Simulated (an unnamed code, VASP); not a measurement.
# TePtS: VASP beside the unnamed code, part 2 of 3

Aim: how closely do two programs agree when they are given the same cell, functional and k mesh? The cell is taken from a series of runs on this material, whose earlier steps may have relaxed, scaled, displaced or heated it; both programs get it as it stands.

VASP 6.6.1 and the unnamed code.

So far: Set-up; VASP: zone-centre phonons, PBE, pair 1.

### 3. The unnamed code: zone-centre phonons, PBE, pair 1

Level of this step: the unnamed code beside VASP: Kohn-Sham DFT, plane waves, PBE (unnamed code).

The unnamed code runs on its PAW soft_1 files.

The same cell, functional and mesh now go to the unnamed code, which takes its cutoff from its data sets.

input.yaml reads:

```yaml
crystal:
  lattice:
    - [3.8106982977, 0.0, 0.0]
    - [-1.9053491489, 3.3661647626, 0.0]
    - [0.0, 0.0, 30.0]
  atoms:
    - { symbol: Pt, position: [-0.0005836105, -0.001167221, 0.3348588351] }
    - { symbol: S, position: [0.3318823161, 0.6637646322, 0.3739041192] }
    - { symbol: Te, position: [0.6687012944, 0.3374025888, 0.2879037124] }
  periodic: [true, true, false]
kpoints:
  mp_grid: { grid: [9, 9, 1] }
hamiltonian:
  xc: pbe
  pseudopotentials: { kind: paw, paw: { folder: soft_1 } }
scf:
  occupations: { method: fixed }
output:
  eigenvalues: true
phonons:
  method: dfpt
```

Run with:

```bash
dft run input.yaml --threads 4 --pin off --max-ram 16384MiB --backend cpu --events-out ev --progress --plain --runs-dir out
```

Numbers of over 12 decimals in the logs are rounded to 6 here.

The log of the run:

```text
zone centre: on kpoints.mp_grid the ground state, and the responses unless they are solved on pairs of k-points, stand on 25 of the mesh's 81 k-points, reduced under 2 symmetry operations, with k and −k counted as one. Each operation leaves every solved displacement unchanged or reverses it
Engine: dft, aarch64-unknown-linux-gnu
Pseudopotentials: kind: paw
Pseudopotential: Pt, paw, valence charge 18, recommended cutoff 420 eV (normal), soft_1/Pt.paw
Pseudopotential: S, paw, valence charge 6, recommended cutoff 420 eV (normal), soft_1/S.paw
Pseudopotential: Te, paw, valence charge 16, recommended cutoff 420 eV (normal), soft_1/Te.paw
Functional definition: PBE
  parameter kappa = 0.804
  parameter beta = 0.066725
  exchange = pbe_x(kappa = kappa, mu = beta*pi^2/3)
  correlation = pbe_c(beta = beta)
Crystal: 3 atoms, lattice volume = 384.823 Å³
Basis set: ecut = 420 eV, 7541 PW (Γ), exchange–correlation on 54×54×432 points (8 copies of the dense FFT grid, shifted against one another)
Bands: 24, of which v1, the nominal top of the filled ones, is band 20 counted from 1 (19 counted from 0)
Symmetry: 2 space group operations
k-points: 25 of 81 (time reversal used)
Non-local potential: Pt, projectors of the file, l = 0: 3, l = 1: 2, l = 2: 2, l = 3: 1
Non-local potential: S, projectors of the file, l = 0: 2, l = 1: 2, l = 2: 1
Non-local potential: Te, projectors of the file, l = 0: 2, l = 1: 2, l = 2: 2, l = 3: 1
PAW form: soft (Blöchl's): semilocal exchange-correlation on the pseudo side does not see the compensation charge
PAW one-centre angular grid: Pt, 590 points (default); XC on 64 Gauss nodes
PAW one-centre angular grid: S, 110 points (default); XC on 64 Gauss nodes
PAW one-centre angular grid: Te, 590 points (default); XC on 64 Gauss nodes
Initial density: superposition of atomic densities (neutral atoms: chi_scale 0, normalization atom)
Initial wavefunctions: pseudopotential atomic-orbital guess
Functional: x = pbe(κ = 0.804, μ = 0.219515), c = pbe(β = 0.066725)
SCF iter   1: F=—  HF=-20408.646795 eV  |F-HF|=—  |Δ(HF+E_count)|=         —  Δρ=3.17e-2  dr2=5.89e0  ethr=3.10e-3  ⟨swp⟩=7.7  Hψ=3215  notcnv=0  defer=50
preconditioner: auto → Resta (q_TF=auto, 1.871 Å⁻¹)  ε∞=2.1  [insulator: Δε(μ)=1.497 eV  Ē_g=8.290 eV  n_scr=18 (ndim 8)  ℏωp=8.9 eV  f_vac=0.781  ε∞_Penn≈2.1  vacuum switching on, ρ_ref=5.0e-3 e/Å³]
SCF iter   2: F=—  HF=-20408.699931 eV  |F-HF|=—  |Δ(HF+E_count)|=   5.31e-2  Δρ=2.53e-2  dr2=1.08e1  ethr=3.10e-3  ⟨swp⟩=5.3  Hψ=1874  notcnv=0  defer=49
SCF iter   3: F=—  HF=-20407.763251 eV  |F-HF|=—  |Δ(HF+E_count)|=   9.37e-1  Δρ=9.58e-3  dr2=1.34e0  ethr=3.10e-3  ⟨swp⟩=4.8  Hψ=1517  notcnv=0  defer=50
SCF iter   4: F=—  HF=-20407.649574 eV  |F-HF|=—  |Δ(HF+E_count)|=   1.14e-1  Δρ=7.31e-3  dr2=1.31e-1  ethr=3.10e-3  ⟨swp⟩=2.9  Hψ=910  notcnv=0  defer=48
SCF iter   5: F=—  HF=-20407.657921 eV  |F-HF|=—  |Δ(HF+E_count)|=   8.35e-3  Δρ=2.19e-3  dr2=2.27e-1  ethr=3.27e-4  ⟨swp⟩=4.4  Hψ=1234  notcnv=0  defer=50
SCF iter   6: F=—  HF=-20407.642993 eV  |F-HF|=—  |Δ(HF+E_count)|=   1.49e-2  Δρ=1.08e-3  dr2=5.10e-2  ethr=3.27e-4  ⟨swp⟩=2.4  Hψ=731  notcnv=0  defer=50
SCF iter   7: F=—  HF=-20407.639955 eV  |F-HF|=—  |Δ(HF+E_count)|=   3.04e-3  Δρ=3.06e-4  dr2=2.80e-3  ethr=1.28e-4  ⟨swp⟩=2.5  Hψ=804  notcnv=0  defer=50
SCF iter   8: F=—  HF=-20407.640254 eV  |F-HF|=—  |Δ(HF+E_count)|=   2.99e-4  Δρ=1.16e-4  dr2=2.76e-4  ethr=7.01e-6  ⟨swp⟩=3.6  Hψ=1245  notcnv=0  defer=50
SCF iter   9: F=—  HF=-20407.640258 eV  |F-HF|=—  |Δ(HF+E_count)|=   4.09e-6  Δρ=8.41e-5  dr2=2.68e-4  ethr=6.90e-7  ⟨swp⟩=2.8  Hψ=1031  notcnv=0  defer=50
SCF iter  10: F=—  HF=-20407.640235 eV  |F-HF|=—  |Δ(HF+E_count)|=   2.35e-5  Δρ=1.58e-5  dr2=8.87e-6  ethr=6.71e-7  ⟨swp⟩=1.5  Hψ=661  notcnv=0  defer=50
SCF iter  11: F=—  HF=-20407.640229 eV  |F-HF|=—  |Δ(HF+E_count)|=   5.59e-6  Δρ=5.63e-6  dr2=3.34e-7  ethr=2.22e-8  ⟨swp⟩=3.4  Hψ=1124  notcnv=0  defer=48
SCF iter  12: F=—  HF=-20407.640331 eV  |F-HF|=—  |Δ(HF+E_count)|=   1.02e-4  Δρ=2.40e-6  dr2=4.56e-8  ethr=8.35e-10  ⟨swp⟩=3.7  Hψ=1340  notcnv=0  defer=47
SCF iter  13: F=—  HF=-20407.640331 eV  |F-HF|=—  |Δ(HF+E_count)|=   5.40e-9  Δρ=7.40e-7  dr2=4.23e-9  ethr=1.14e-10  ⟨swp⟩=3.0  Hψ=1107  notcnv=0  defer=47
SCF iter  14: F=—  HF=-20407.640331 eV  |F-HF|=—  |Δ(HF+E_count)|=  4.77e-10  Δρ=3.02e-7  dr2=8.28e-10  ethr=1.06e-11  ⟨swp⟩=2.8  Hψ=1101  notcnv=0  defer=47
SCF iter  15: F=-20407.640331 eV  HF=-20407.640331 eV  |F-HF|=2.18e-11  |Δ(HF+E_count)|=  6.55e-11  Δρ=9.01e-8  dr2=5.24e-11  ethr=1.00e-12  ⟨swp⟩=22.3  Hψ=6958  notcnv=0
SCF 1 converged in 15 iterations: F = -20407.640331 eV  dr2 = 5.24e-11
  greatest PAW one-centre occupation: 1.000 electrons in one spin orbital (limit 2), on the Pt atom at site 0 (counted from 0), in its partial waves of l = 0
DFPT response loops at Γ: preconditioner auto → none (the input reference at scf.mixing.eps_inf says where Resta's filter doesn't serve); β = 0.50; Broyden in place of MSR1
SCF converged after 15 iterations
Free energy (F): -20407.640331 eV
Harris-Foulkes:  -20407.640331 eV  (|F-HF|=2.18e-11)
Internal energy: -20407.640331 eV  (E = F + TS)
E sigma→0 (E₀):  -20407.640331 eV
Fermi energy:    -5.492775 eV
--- Per-component energies (eV) ---
  E_band       = -1204.967559
  E_kinetic    = 871.378589
  E_local      = -74840.532220  (includes V_loc(G=0)·N_el)
  E_nonlocal   = 303.260300
  E_hartree    = 36819.068774
  E_xc         = -442.298145
  E_vxc        = -454.108002  (∫ρ·V_xc dr)
  E_paw        = -14763.408927  (= ΣΔE_a)
  E_vpaw       = -723.104499  (= ΣTr[D̂ρ^β])
  E_aug_tail   = 0.001192  (compensation charges beyond the density's cutoff)
  E_ewald      = 31644.890106
  E_smearing   = -0.000000  (= −TS)
  E_closure    = 0.000000  (closes the sum)
  Σ components = -20407.640331   (vs F -20407.640331, Δ=0.00e0)
--- Band table (eV; the first three rows and the last of 25) ---
  k-point 0: bands = [... 16 lower, -7.1139, -5.9708, -5.7518, -5.6334, -2.7985, -2.7684, -1.6510, -0.6149]
  k-point 1: bands = [... 16 lower, -7.3552, -6.1441, -5.6824, -5.6399, -3.5682, -2.9525, -1.3534, -0.3265]
  k-point 2: bands = [... 16 lower, -7.8323, -6.3778, -5.9806, -5.6255, -4.4470, -3.1681, -0.7424, -0.3699]
  k-point 24: bands = [... 16 lower, -7.9833, -7.2818, -7.0893, -5.8841, -4.3731, -3.6052, -0.3878, 0.5141]
--- Phonons (Γ-DFPT): 9 representative perturbations + reference, on 25 of 81 k-points (Σ response iterations 41) ---
  k mesh reduced under 2 symmetry operations, with k and −k counted as one. Each operation leaves every solved displacement unchanged or reverses it
  ASR residual: 3.327e-4 → 0.000e0 eV/Å²; symmetrization residual: 1.751e-5 eV/Å²
  ASR residual per site (eV/Å²): 3.33e-4 1.06e-4 7.09e-5
  Γ frequencies (cm⁻¹): 0.00 0.00 0.00 165.90 166.85 177.49 228.69 238.10 280.87
  non-analytic LO–TO correction: not included (Born effective charges unavailable; polar crystals: no LO–TO splitting at Γ)
```

It took 79 s on 4 threads of Arm Neoverse V1, shared host; peak memory 1.3 GiB.

### 4. Side by side

Known differences besides the potentials themselves: fixed occupations in the unnamed code, narrow Gaussian smearing in VASP; the unnamed code cuts the interaction across the vacuum, VASP repeats the sheet with a dipole correction (LDIPOL); the data sets hold 40 valence electrons in the unnamed code (on its PAW soft_1 files) and 22 in VASP; the cutoff is 420 eV in the unnamed code and 500 eV in VASP. Total energies have different zeros and are not compared.

Both answers:

| quantity | unnamed code | VASP | difference |
| --- | --- | --- | --- |
| optical mode 1 (cm⁻¹) | 165.9 | 165.5 | +0.27 % |
| optical mode 2 (cm⁻¹) | 166.8 | 166.4 | +0.25 % |
| optical mode 3 (cm⁻¹) | 177.5 | 177.0 | +0.29 % |
| optical mode 4 (cm⁻¹) | 228.7 | 227.7 | +0.43 % |
| optical mode 5 (cm⁻¹) | 238.1 | 237.3 | +0.33 % |
| optical mode 6 (cm⁻¹) | 280.9 | 282.0 | -0.41 % |

Modes are paired by rising frequency, not by their patterns, so a pair may set unlike modes beside each other; they are those without the splitting of longitudinal modes. Where the cell holds vacuum, a pressure given here is an average over it and none of the material.

### 5. The unnamed code: zone-centre phonons, PBE, pair 2

Second derivatives magnify differences that forces hide, and they need a tight electronic threshold.

The cell is taken from a series of runs on this material, whose earlier steps may have relaxed, scaled, displaced or heated it; both programs get it as it stands.

input.yaml, the sections that differ from step 3:

```yaml
crystal:
  lattice:
    - [3.9250192467, 0.0, 0.0]
    - [-1.9625096234, 3.300161532, 0.0]
    - [0.0, 0.0, 30.0]
  atoms:
    - { symbol: Pt, position: [0.0009062007, 0.0018124014, 0.3348003279] }
    - { symbol: S, position: [0.3354886278, 0.6709772556, 0.3735863026] }
    - { symbol: Te, position: [0.6636051714, 0.3272103428, 0.2882800362] }
  periodic: [true, true, false]
# kpoints, hamiltonian, scf, output, phonons: as in step 3
```

The log of the run:

```text
[...]
Crystal: 3 atoms, lattice volume = 388.596 Å³
Basis set: ecut = 420 eV, 7665 PW (Γ), exchange–correlation on 54×54×432 points (8 copies of the dense FFT grid, shifted against one another)
Bands: 24, of which v1, the nominal top of the filled ones, is band 20 counted from 1 (19 counted from 0)
Symmetry: 2 space group operations
k-points: 25 of 81 (time reversal used)
[...]
k-point 2: bands = [... 16 lower, -7.7489, -6.3325, -6.1568, -5.5237, -4.4425, -3.2786, -0.7105, -0.5319]
  k-point 24: bands = [... 16 lower, -8.1239, -7.2000, -7.0425, -5.9467, -4.3268, -3.7539, -0.2435, 0.4973]
[...]
ASR residual: 2.019e-4 → 0.000e0 eV/Å²; symmetrization residual: 2.386e-5 eV/Å²
  ASR residual per site (eV/Å²): 2.02e-4 1.22e-4 9.39e-5
  Γ frequencies (cm⁻¹): 0.00 0.00 0.00 164.89 166.45 177.15 221.86 236.99 278.63
[...]
[key lines of the parts left out:]
SCF converged after 15 iterations
Free energy (F): -20407.628040 eV
Fermi energy:    -5.494360 eV
```

The job ended after 90 s (4 threads of Arm Neoverse V1, shared host; peak memory 1.3 GiB).

### 6. VASP: zone-centre phonons, PBE, pair 2

The same cell, functional and mesh now go to VASP, with its own data sets.

INCAR reads:

```
SYSTEM = TePtS
PREC = Accurate
ENCUT = 500
EDIFF = 1E-08
NELM = 120
ISMEAR = 0
SIGMA = 0.01
LREAL = .FALSE.
ALGO = Normal
GGA = PE
NBANDS = 17
LASPH = .TRUE.
LORBIT = 11
LWAVE = .FALSE.
LCHARG = .FALSE.
ISIF = 2
LDIPOL = .TRUE.
IDIPOL = 3
DIPOL = 0.5 0.5 0.332
LVHAR = .TRUE.
IBRION = 8
GGA_COMPAT = .FALSE.
EFERMI = MIDGAP
NELMDL = -8
KPAR = 2
```

POSCAR reads:

```
TePtS
1.0
    3.9250192467      0.0000000000      0.0000000000
   -1.9625096234      3.3001615320      0.0000000000
    0.0000000000      0.0000000000     30.0000000000
Pt S Te
1 1 1
Direct
    0.0009062007      0.0018124014      0.3348003279
    0.3354886278      0.6709772556      0.3735863026
    0.6636051714      0.3272103428      0.2882800362
```

KPOINTS reads:

```
Automatic mesh
0
Gamma
9 9 1
0 0 0
```

The projector-augmented-wave data sets are Pt, S and Te (PBE family, release 64).

Run with:

```bash
mpirun -np 2 vasp_std
```

The log of the run:

```text
[... set-up lines as in an earlier step ...]
 entering main loop
       N       E                     dE             d eps       ncg     rms          rms(c)
DAV:   1     0.166399573254E+03    0.16640E+03   -0.63307E+03   850   0.859E+02
DAV:   2     0.597063398701E+01   -0.16043E+03   -0.15214E+03  1438   0.146E+02
DAV:   3    -0.148033069119E+02   -0.20774E+02   -0.20550E+02  1072   0.681E+01
DAV:   4    -0.152166461891E+02   -0.41334E+00   -0.41235E+00  1116   0.117E+01
[...]
DAV:  30    -0.141756780058E+02   -0.18674E-07    0.20700E-10   844   0.329E-05    0.122E-05
DAV:  31    -0.141756780168E+02   -0.11063E-07    0.24186E-10   782   0.301E-05    0.139E-05
DAV:  32    -0.141756780184E+02   -0.15323E-08    0.30068E-10   902   0.942E-06
   1 F= -.14175678E+02 E0= -.14175678E+02  d E =0.000000E+00
 Linear response reoptimize wavefunctions to high precision
DAV:   1    -0.141756780218E+02   -0.34552E-08    0.31357E-10   700   0.108E-05
DAV:   2    -0.141756780219E+02   -0.54570E-10    0.32088E-10  1003   0.291E-06
 Linear response DOF=           9
 Linear response progress:
[...]
RMM:   9    -0.403687868013E-01    0.12864E-06   -0.67435E-09  1530   0.265E-04    0.124E-04
RMM:  10    -0.403687454033E-01    0.41398E-07   -0.12444E-09  1566   0.864E-05    0.677E-05
RMM:  11    -0.403687366449E-01    0.87584E-08    0.25406E-08  1528   0.705E-05    0.101E-05
 first order change of Fermi-energy  -0.11097E+00
 force on displaced ion       3 direction 2 :   0.000  -8.325  -0.138
 Linear response progress:
  Degree of freedom:   9/  9
       N       E                     dE             d eps       ncg     rms          rms(c)
RMM:   1    -0.774875392452E-01   -0.77488E-01    0.22825E-02  2328   0.115E+00
RMM:   2    -0.735925378631E-01    0.38950E-02   -0.28052E-03  1512   0.316E-01    0.228E-01
RMM:   3    -0.716395375026E-01    0.19530E-02   -0.12588E-02  1586   0.410E-01    0.216E-01
RMM:   4    -0.697824316458E-01    0.18571E-02   -0.14429E-03  1496   0.169E-01    0.856E-02
[...]
RMM:  24    -0.700245249472E-01   -0.13436E-07   -0.44004E-09  1333   0.563E-06    0.279E-07
RMM:  25    -0.700245395618E-01   -0.14615E-07   -0.71294E-09  1382   0.565E-06    0.150E-07
RMM:  26    -0.700245471610E-01   -0.75992E-08   -0.57667E-09  1376   0.550E-06    0.129E-07
 first order change of Fermi-energy   0.19142E+00
 force on displaced ion       3 direction 3 :   0.000  -0.144  -9.607
 Linear response finished
```

From OUTCAR (step 6):

```text
  Total       -1.6401119     -0.5197342     -0.0912276      0.0000000     -0.0034584      0.0000000
  in kB       -6.7621657     -2.1428594     -0.3761307      0.0000000     -0.0142591      0.0000000
  external PRESSURE =      -3.0937186 kB  Pullay stress =       0.0000000 kB

 POSITION                                       TOTAL-FORCE (eV/Angst)
 -----------------------------------------------------------------------------------
     -0.00000      0.00598     10.04401        -0.000000      0.000425     -0.000792
     -0.00000      2.21433     11.20759         0.000000     -0.001537     -0.027920
      1.96251      1.07985      8.64840        -0.000000      0.001112      0.028712
 -----------------------------------------------------------------------------------
    total drift:                               -0.000002     -0.000153     -0.000115

[... 1 part as in an earlier step ...]

[... 1 further part left out ...]
```

### 7. Differences

What differs besides the data sets and the points named for the pairs above, as far as they apply: the data sets hold 40 valence electrons in the unnamed code (on its PAW soft_1 files) and 22 in VASP. Total energies have different zeros and are not compared.

Both answers:

| quantity | unnamed code | VASP | difference |
| --- | --- | --- | --- |
| optical mode 1 (cm⁻¹) | 164.9 | 164.4 | +0.33 % |
| optical mode 2 (cm⁻¹) | 166.4 | 166.0 | +0.29 % |
| optical mode 3 (cm⁻¹) | 177.2 | 176.6 | +0.29 % |
| optical mode 4 (cm⁻¹) | 221.9 | 220.6 | +0.57 % |
| optical mode 5 (cm⁻¹) | 237.0 | 235.9 | +0.46 % |
| optical mode 6 (cm⁻¹) | 278.6 | 279.7 | -0.38 % |

Modes are paired by rising frequency, not by their patterns, so a pair may set unlike modes beside each other; they are those without the splitting of longitudinal modes. Where the cell holds vacuum, a pressure given here is an average over it and none of the material.

### A check: the dipole correction in a response run

The input of VASP's phonon run in step 6 combines linear response (IBRION = 8) with the dipole correction (LDIPOL). VASP doesn't warn of that, but in this version the combination can spoil the modes that move atoms along the normal.

The rerun leaves the dipole correction out. Changes to INCAR:

```diff
-LDIPOL = .TRUE.
-IDIPOL = 3
-DIPOL = 0.5 0.5 0.332
-LVHAR = .TRUE.
-KPAR = 2
+KPAR = 8
```

KPAR shares the k points among the ranks. The runs side by side:

| run | LDIPOL |
| --- | --- |
| first run | on |
| rerun | off |
| finite displacements | on |

The modes in cm⁻¹, with imaginary ones negative and each column sorted, so that a row need not be the same vibration throughout:

| no. | first run | rerun | finite displacements | unnamed code, unchanged |
| --- | --- | --- | --- | --- |
| 1 | -3.7 | -0.1 | -0.1 | 0.0 |
| 2 | -0.1 | 0.0 | 0.0 | 0.0 |
| 3 | 0.0 | 0.0 | 0.0 | 0.0 |
| 4 | 164.4 | 164.4 | 164.4 | 164.9 |
| 5 | 166.0 | 166.0 | 166.0 | 166.4 |
| 6 | 176.6 | 177.3 | 177.1 | 177.2 |
| 7 | 220.6 | 220.6 | 220.7 | 221.9 |
| 8 | 235.9 | 236.0 | 235.9 | 237.0 |
| 9 | 279.7 | 278.4 | 278.5 | 278.6 |

Finite displacements (IBRION = 6) are an independent check, and do work with the dipole correction. Row by row, the rerun and that check differ by at most 0.2 cm⁻¹. The first run was on 2 MPI ranks of AMD EPYC 7R43 (Zen 3), shared host. The new runs used another build of VASP 6.6.1, on 8 MPI ranks of AMD EPYC (Zen 3) in a virtual machine, shared host.

Other runs of this study shared this setting, and were rerun too (modes are numbered from the lowest):

| run | quantity | first | rerun |
| --- | --- | --- | --- |
| PBE phonon run, first cell vector 3.811 Å | mode 1 (cm⁻¹) | -3.8 | -0.1 |
|  | mode 9 (cm⁻¹) | 282.0 | 280.7 |
| PBE phonon run, first cell vector 3.811 Å | mode 1 (cm⁻¹) | -3.7 | -0.1 |
|  | mode 9 (cm⁻¹) | 279.7 | 278.3 |

Row by row, the first run and the rerun differ by at most 3.7 cm⁻¹. Row by row, the rerun and the unnamed code differ by at most 1.3 cm⁻¹. The other numbers above are still those of the first settings.

[end of part 2 of 3]

[Lines on the potential files, build, host, timing and source positions are cut from VASP's logs without a mark.]

[Logs are printed without paths, hosts, clocks, repeated set-up lines and the standing remarks that a program may print on its own settings, such as how far it seeks lower states.]

[Hosts, paths, dates, database ids (printed as entryN), source tags and the programs' standing remarks are cut or masked in the printed files.]

[VASP runs that did not converge can be left out without a line of their own.]
